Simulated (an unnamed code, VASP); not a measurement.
# Cross-check of HfTe2 between VASP and the unnamed code, part 2 of 2

Wanted: the spread between two codes on one cell, functional and k mesh. The cell is taken from a series of runs on this material, whose earlier steps may have relaxed, scaled, displaced or heated it; both programs get it as it stands.

VASP 6.6.1 and the unnamed code.

So far: The structure; VASP: zone-centre phonons, PBEsol.

## (3) the unnamed code: zone-centre phonons, PBEsol

Level of this step: the unnamed code beside VASP: Kohn-Sham DFT, plane waves, PBEsol (unnamed code).

The unnamed code runs on its PAW soft_1 files.

The same cell, functional, mesh and smearing now go to the unnamed code, which takes its cutoff from its data sets.

Contents of input.yaml:

```yaml
crystal:
  lattice:
    - [3.8414815298, 0.0, 0.0]
    - [-1.9207407649, 3.3268205929, 0.0]
    - [0.0, 0.0, 30.424]
  atoms:
    - { symbol: Hf, position: [0.0, 0.0, 0.328687878] }
    - { symbol: Te, position: [0.3333333333, 0.6666666667, 0.3877894689] }
    - { symbol: Te, position: [0.6666666667, 0.3333333333, 0.2695862871] }
  periodic: [true, true, false]
kpoints:
  mp_grid: { grid: [12, 12, 1] }
hamiltonian:
  xc: pbesol
  pseudopotentials: { kind: paw, paw: { folder: soft_1 }, xc_functional: pbe }
scf:
  occupations: { method: methfessel_paxton, width: 0.2 }
output:
  eigenvalues: true
phonons:
  method: dfpt
```

Started as:

```console
dft run input.yaml --threads 4 --pin off --max-ram 16384MiB --backend cpu --events-out ev --progress --plain --runs-dir out
```

Numbers of over 12 decimals in the logs are rounded to 6 here.

What it wrote:

```text
Warning: crystal.symmetry: narrowed to the stabiliser of the run's FFT grids — unitary ops 12 → 6. A phonons.method: dfpt run fills in the rows of the dynamical matrix that it does not solve by its symmetry operations, which is exact only for operations that map its FFT grids onto themselves: filled in by any other, the frequencies could depend on the order in which like atoms are typed, or, by more than the grids' own error, on where the crystal sits among the grids' points. Excluded: 6 operations. The run can therefore solve more perturbations, solve them on more k-points, or both, and cost more. [rest of the remark cut]
Engine: dft, aarch64-unknown-linux-gnu
Pseudopotentials: kind: paw
Pseudopotential: Hf, paw, valence charge 26, recommended cutoff 420 eV (normal), soft_1/Hf.paw
Pseudopotential: Te, paw, valence charge 16, recommended cutoff 420 eV (normal), soft_1/Te.paw
Functional definition: PBEsol
  exchange = pbesol_x
  correlation = pbesol_c
Crystal: 3 atoms, lattice volume = 388.816 Å³
Basis set: ecut = 420 eV, 7565 PW (Γ), exchange–correlation on 54×54×432 points (8 copies of the dense FFT grid, shifted against one another)
Bands: 35, of which v1, the nominal top of the filled ones, is band 29 counted from 1 (28 counted from 0)
Symmetry: 12 space group operations
k-points: 43 of 144 (irreducible under 2 space group operations, time reversal used)
Non-local potential: Hf, projectors of the file, l = 0: 3, l = 1: 2, l = 2: 2, l = 3: 3
Non-local potential: Te, projectors of the file, l = 0: 2, l = 1: 2, l = 2: 2, l = 3: 1
PAW form: soft (Blöchl's): semilocal exchange-correlation on the pseudo side does not see the compensation charge
PAW frozen core: Hf, regenerated for the run's functional, and the local potential with it (the file was generated under x = pbe(κ = 0.804, μ = 0.219515), c = pbe(β = 0.066725))
PAW frozen core: Te, regenerated for the run's functional, and the local potential with it (the file was generated under x = pbe(κ = 0.804, μ = 0.219515), c = pbe(β = 0.066725))
PAW one-centre angular grid: Hf, 590 points (default); XC on 64 Gauss nodes
PAW one-centre angular grid: Te, 590 points (default); XC on 64 Gauss nodes
Initial density: superposition of atomic densities (neutral atoms: chi_scale 0, normalization atom)
Initial wavefunctions: pseudopotential atomic-orbital guess
Functional: x = pbesol(κ = 0.804, μ = 0.123457), c = pbesol(β = 0.046)
iter 1 solved again at ethr=1.67e-3 eV; its pass at ethr=3.10e-3 eV (dr2=9.71e-1 eV) is discarded
SCF iter   1: F=—  HF=-29404.588981 eV  |F-HF|=—  |Δ(HF+E_count)|=         —  Δρ=1.30e-2  dr2=9.95e-1  ethr=1.67e-3  ⟨swp⟩=1.4  Hψ=11230  notcnv=0
preconditioner: auto → LDOS  [metal: Δε(μ)=0.112 eV  Ē_g=11.191 eV  σ=0.200 eV  W_gap=0.45  n_scr=48 (ndim 8)  ℏωp=10.3 eV  f_vac=0.748  D(μ)=0.89/eV (n_scr^D=6)  β→1.0]
SCF iter   2: F=—  HF=-29404.578274 eV  |F-HF|=—  |Δ(HF+E_count)|=   1.07e-2  S|Δr|=    0.00e0  Δρ=8.93e-3  dr2=1.07e0  ethr=1.67e-3  ⟨swp⟩=4.5  Hψ=4710  notcnv=0  defer=19
SCF iter   3: F=—  HF=-29404.346014 eV  |F-HF|=—  |Δ(HF+E_count)|=   2.32e-1  S|Δr|=    0.00e0  Δρ=3.20e-3  dr2=1.89e-1  ethr=1.67e-3  ⟨swp⟩=3.7  Hψ=3658  notcnv=0  defer=43
SCF iter   4: F=—  HF=-29404.313550 eV  |F-HF|=—  |Δ(HF+E_count)|=   3.25e-2  S|Δr|=    0.00e0  Δρ=1.13e-3  dr2=5.87e-3  ethr=3.26e-4  ⟨swp⟩=2.7  Hψ=2410  notcnv=0  defer=45
SCF iter   5: F=—  HF=-29404.312031 eV  |F-HF|=—  |Δ(HF+E_count)|=   1.52e-3  S|Δr|=    0.00e0  Δρ=3.09e-4  dr2=4.13e-4  ethr=1.01e-5  ⟨swp⟩=3.1  Hψ=3265  notcnv=0  defer=45
SCF iter   6: F=—  HF=-29404.312019 eV  |F-HF|=—  |Δ(HF+E_count)|=   1.20e-5  S|Δr|=    0.00e0  Δρ=9.08e-5  dr2=2.87e-5  ethr=7.12e-7  ⟨swp⟩=3.0  Hψ=3183  notcnv=0  defer=45
SCF iter   7: F=—  HF=-29404.312010 eV  |F-HF|=—  |Δ(HF+E_count)|=   8.44e-6  S|Δr|=    0.00e0  Δρ=3.31e-5  dr2=2.06e-6  ethr=4.94e-8  ⟨swp⟩=3.1  Hψ=3228  notcnv=0  defer=45
SCF iter   8: F=—  HF=-29404.312101 eV  |F-HF|=—  |Δ(HF+E_count)|=   9.12e-5  S|Δr|=    0.00e0  Δρ=6.98e-6  dr2=1.25e-7  ethr=3.55e-9  ⟨swp⟩=3.5  Hψ=3575  notcnv=0  defer=44
SCF iter   9: F=—  HF=-29404.312102 eV  |F-HF|=—  |Δ(HF+E_count)|=   8.58e-7  S|Δr|=    0.00e0  Δρ=8.59e-7  dr2=2.53e-9  ethr=2.16e-10  ⟨swp⟩=3.6  Hψ=3283  notcnv=0  defer=44
SCF iter  10: F=—  HF=-29404.312102 eV  |F-HF|=—  |Δ(HF+E_count)|=   2.53e-8  S|Δr|=    0.00e0  Δρ=1.70e-7  dr2=6.24e-11  ethr=4.36e-12  ⟨swp⟩=3.0  Hψ=3084  notcnv=0  defer=44
SCF iter  11: F=-29404.312102 eV  HF=-29404.312102 eV  |F-HF|=3.06e-10  |Δ(HF+E_count)|=   3.37e-9  S|Δr|=    0.00e0  Δρ=2.86e-8  dr2=3.35e-12  ethr=1.00e-12  ⟨swp⟩=23.8  Hψ=12920  notcnv=0
SCF 1 converged in 11 iterations: F = -29404.312102 eV  dr2 = 3.35e-12
  greatest PAW one-centre occupation: 0.998 electrons in one spin orbital (limit 2), on the Hf atom at site 0 (counted from 0), in its partial waves of l = 3
DFPT response loops at Γ: preconditioner auto → none (partly filled bands, converged f_vac=0.755); β = 0.50; Broyden in place of MSR1
SCF converged after 11 iterations
Stability not checked: this state was not tested for a lower state beside it, because cold or Methfessel-Paxton smearing, or corrected tetrahedra, fill the levels in a way that the test cannot read (fill_not_monotonic; see scf.lower_state_search)
Free energy (F): -29404.312102 eV
Harris-Foulkes:  -29404.312102 eV  (|F-HF|=3.06e-10)
Internal energy: -29404.313696 eV  (E = F + TS)
E sigma→0 (E₀):  -29404.312501 eV
Entropy (-TS):   0.001593 eV (0.531 meV/atom)
Fermi energy:    -4.761466 eV
--- Per-component energies (eV) ---
  E_band       = -1564.669626
  E_kinetic    = 752.895330
  E_local      = -152551.196946  (includes V_loc(G=0)·N_el)
  E_nonlocal   = 204.789725
  E_hartree    = 75672.066361
  E_xc         = -506.691122
  E_vxc        = -457.269689  (∫ρ·V_xc dr)
  E_paw        = -16765.721730  (= ΣΔE_a)
  E_vpaw       = -858.021440  (= ΣTr[D̂ρ^β])
  E_aug_tail   = 0.000276  (compensation charges beyond the density's cutoff)
  E_ewald      = 63787.543733
  E_core_change = 2.000679  (= ΣΔE_core)
  E_smearing   = 0.001593  (= −TS)
  E_closure    = 0.000000  (closes the sum)
  Σ components = -29404.312102   (vs F -29404.312102, Δ=0.00e0)
--- Band table (eV; the first three rows and the last of 43) ---
  k-point 0: bands = [... 25 lower, -6.5770, -6.3493, -4.0609, -4.0609, -3.8407, -3.6751, -3.6751, -0.7529, ... 2 higher]
  k-point 1: bands = [... 25 lower, -6.5540, -6.0201, -4.9784, -4.5278, -3.8359, -3.2721, -3.2169, -0.8932 (-0.8932°), ... 2 higher]
  k-point 2: bands = [... 25 lower, -6.5144, -6.2772, -5.8119, -5.0498, -4.0390, -2.9457, -2.7340, -1.3621 (-1.3621°), ... 2 higher]
  k-point 42: bands = [... 25 lower, -7.6031, -7.3499, -7.2336, -6.5713, -3.1938, -3.0465, -1.8688, -1.4557, ... 2 higher]
  ° read free of the cell's end (the report's vacuum.weakly_bound_levels)
--- Phonons (Γ-DFPT): 6 representative perturbations + reference, on 43 of 144 k-points (Σ response iterations 27) ---
  ASR residual: 7.916e-5 → 0.000e0 eV/Å²; symmetrization residual: 1.282e-5 eV/Å²
  The last average, over the group as it would stand without the narrowing to the FFT grids, took up to 6.164e-5 eV/Å² of the zone centre's force constants
  ASR residual per site (eV/Å²): 4.41e-5 7.92e-5 1.70e-5
  Γ frequencies (cm⁻¹): 0.00 0.00 0.00 100.71 100.71 102.23 102.23 146.04 185.36
  non-analytic LO–TO correction: not included (Born effective charges unavailable; polar crystals: no LO–TO splitting at Γ)
```

Elapsed: 2.3 min, on 4 threads of Arm Neoverse V1, shared host; peak memory 2.1 GiB.

## (4) Differences

Known differences besides the potentials themselves: the unnamed code cuts the interaction across the vacuum, VASP repeats the sheet with a dipole correction (LDIPOL); the data sets hold 58 valence electrons in the unnamed code (on its PAW soft_1 files) and 22 in VASP; the cutoff is 420 eV in the unnamed code and 500 eV in VASP; the unnamed code makes its cores anew for this functional, VASP keeps those of its PBE data sets. Total energies have different zeros and are not compared.

The two programs side by side:

```
                              quantity  unnamed  VASP  difference
frequency 1 of the sorted lists (cm⁻¹)     0.0  -18.4       +18.4
```

That frequency is where the two lists differ most. Here are all the zone-centre modes by rising frequency (cm⁻¹; imaginary ones negative). Three are rigid translations and should lie at zero:

| program | modes |
| --- | --- |
| unnamed code | 0.0, 0.0, 0.0, 100.7, 100.7, 102.2, 102.2, 146.0, 185.4 |
| VASP | -18.4, 0.0, 0.0, 100.8, 100.8, 101.8, 101.8, 146.3, 187.8 |

Not compared: the zone-centre modes one by one (VASP has an acoustic mode far from zero). Where the cell holds vacuum, a pressure given here is an average over it and none of the material.

## (5) Summary of results

- difference in frequency 1 of the sorted lists (zone-centre phonons, PBEsol): 18 cm⁻¹

**Reading.** The difference in frequency 1 of the sorted lists is 18 cm⁻¹ (zone-centre phonons, PBEsol). The data sets hold unlike numbers of valence electrons (58 in the unnamed code and 22 in VASP), so part of the differences may come from the potentials. What causes the difference of the zone-centre phonons, PBEsol pair stays open here. How closely two codes agree says nothing of how well the functional describes the real material.

## Going back: the dipole correction in a response run

The run discussed here is shown in an earlier part, not in this one.

The input of VASP's phonon run of HfTe2 at PBEsol combines linear response (IBRION = 8) with the dipole correction (LDIPOL). VASP doesn't warn of that, but in this version the combination can spoil the modes that move atoms along the normal. The modes show it: a free slab can be moved in any direction at no cost, so three of them must be zero, yet only two lie within 10 cm⁻¹ of zero.

The rerun leaves the dipole correction out. Changes to INCAR:

```diff
-LDIPOL = .TRUE.
-IDIPOL = 3
-DIPOL = 0.5 0.5 0.329
-LVHAR = .TRUE.
-KPAR = 2
+KPAR = 8
```

KPAR shares the k points among the ranks. The runs of the test:

| run | LDIPOL |
| --- | --- |
| first run | on |
| rerun | off |
| finite displacements | on |

The modes in cm⁻¹, with imaginary ones negative and each column sorted, so that a row need not be the same vibration throughout:

| no. | first run | rerun | finite displacements | unnamed code, unchanged |
| --- | --- | --- | --- | --- |
| 1 | -18.4 | 0.0 | 0.0 | 0.0 |
| 2 | 0.0 | 0.0 | 0.0 | 0.0 |
| 3 | 0.0 | 0.0 | 0.0 | 0.0 |
| 4 | 100.8 | 100.8 | 100.7 | 100.7 |
| 5 | 100.8 | 100.8 | 100.7 | 100.7 |
| 6 | 101.8 | 101.8 | 101.9 | 102.2 |
| 7 | 101.8 | 101.8 | 101.9 | 102.2 |
| 8 | 146.3 | 146.3 | 146.3 | 146.0 |
| 9 | 187.8 | 185.1 | 185.2 | 185.4 |

Finite displacements (IBRION = 6) are an independent check, and do work with the dipole correction. Row by row, the rerun and that check differ by at most 0.1 cm⁻¹. The first run was on 2 MPI ranks of Intel Xeon Platinum 8259CL at 2.50GHz (Skylake/Cascade Lake), shared host. The new runs used another build of VASP 6.6.1, on 8 MPI ranks of AMD EPYC (Zen 3) in a virtual machine, shared host.

Row by row, the first run and the rerun differ most at no. 1 (-18.4 against 0.0 cm⁻¹). Row by row, the rerun and the unnamed code differ by at most 0.5 cm⁻¹. These values supersede the first ones. Other numbers and conclusions above still rest on the first settings, and may be off too.

[Lines on the potential files, build, host, timing and source positions are cut from VASP's logs without a mark.]

[Logs are printed without paths, hosts, clocks, repeated set-up lines and the standing remarks that a program may print on its own settings, such as how far it seeks lower states.]

[Hosts, paths, dates, database ids (printed as entryN), source tags and the programs' standing remarks are cut or masked in the printed files.]

[VASP runs that did not converge can be left out without a line of their own.]
